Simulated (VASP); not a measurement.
Set up this calculation in VASP 6.6.1, as the native input.

```
Task                   : relaxation of cell and atoms
Functional             : PBE
Potentials or basis    : VASP PAW PBE potentials, release 64 (Na_pv, Ru_pv, S)
Cutoff                 : 600 eV
k mesh                 : 4 × 4 × 4
Occupations            : gaussian, width 0.1 eV
Spin                   : no spin polarisation
Dipole correction      : no
Further INCAR settings : ALGO = Normal; EDIFF = 1e-06; IBRION = 2; EDIFFG = -0.04; NSW = 90; ISIF = 3
```

The structure of NaRuS3 lies in POSCAR:

```
NaRuS3
1.0
    4.3615221689      0.0000000000      0.0000000000
    0.0000000000      4.3615221689      0.0000000000
    0.0000000000      0.0000000000      4.3813680870
Na Ru S
1 1 3
Direct
    0.0000000000      0.0000000000      0.0000000000
    0.5000000000      0.5000000000      0.5000000000
    0.5000000000      0.5000000000      0.0000000000
    0.5000000000      0.0000000000      0.5000000000
    0.0000000000      0.5000000000      0.5000000000
```

These files were run (other wordings do the same):

INCAR

```
SYSTEM = NaRuS3
PREC = Accurate
ENCUT = 600
EDIFF = 1E-6
ISMEAR = 0
SIGMA = 0.1
LREAL = .False.
LASPH = .True.
NELM = 100
ALGO = Normal
ISIF = 3
LWAVE = .False.
LCHARG = .False.
GGA = PE
IBRION = 2
NSW = 90
EDIFFG = -0.04
```

KPOINTS

```
regular mesh
0
Gamma
  4 4 4
  0 0 0
```

Potentials or basis: VASP PAW PBE potentials, release 64 (Na_pv, Ru_pv, S).

Launch:

```console
$ cat potpaw_PBE.64/Na_pv/POTCAR potpaw_PBE.64/Ru_pv/POTCAR potpaw_PBE.64/S/POTCAR > POTCAR
$ mpirun -np 1 vasp_std > vasp.out
```

It gave:

- Relaxed volume: 20.55 Å³/atom
- Relaxed cell: a = 4.680 Å, b = 4.680 Å, c = 4.692 Å, α = 90.00°, β = 90.00°, γ = 90.00°
- Space group after relaxing (to 0.1 Å): Pm-3m (No. 221)
- Energy gained by relaxing: 257.7 meV/atom
- Ionic steps: 3
- Pressure after relaxing: -0.2 GPa

Caveat: the k points lie up to 0.34 Å⁻¹ apart in the final cell; the volume moved by over 15 % at a fixed basis, so the end points are rough; the highest band isn't always empty, so the run may have too few bands.

Run time: 63 s on 1 thread of Intel(R) Xeon(R) 6975P-C (Granite Rapids), on a shared host, peak memory 0.23 GiB.

Checking the settings:

There is a warning in the output of the VASP run above:

```
Your highest band is occupied at some k-points! Unless you are
performing a calculation for an insulator or semiconductor, without
unoccupied bands, you have included TOO FEW BANDS!! Please increase
the parameter NBANDS in file INCAR to ensure that the highest band
is unoccupied at all k-points. It is always recommended to include
a few unoccupied bands to accelerate the convergence of
molecular-dynamics runs (even for insulators or semiconductors),
since the presence of unoccupied bands improves wavefunction
prediction and helps to suppress 'band-crossings'.
```

With 23 bands the highest one wasn't always empty. A run without an empty band can't tell whether further states should be occupied, and if they should, its results are off.

The run was repeated with this line in the INCAR, and nothing else changed:

```
NBANDS = 33
```

The warning no longer appears.

|  | first run | second run |
| --- | --- | --- |
| relaxed volume per atom (Å³) | 20.55 | 20.55 |
| relaxed length of the first cell vector (Å) | 4.680 | 4.680 |
| relaxed length of the third cell vector (Å) | 4.692 | 4.692 |

Here the values hardly move, which could only be known by checking.

Both runs used VASP 6.6.1, the later one in a build with local bug fixes. The second took 101 s on one core of an Intel Xeon 6975P-C, on a shared host.
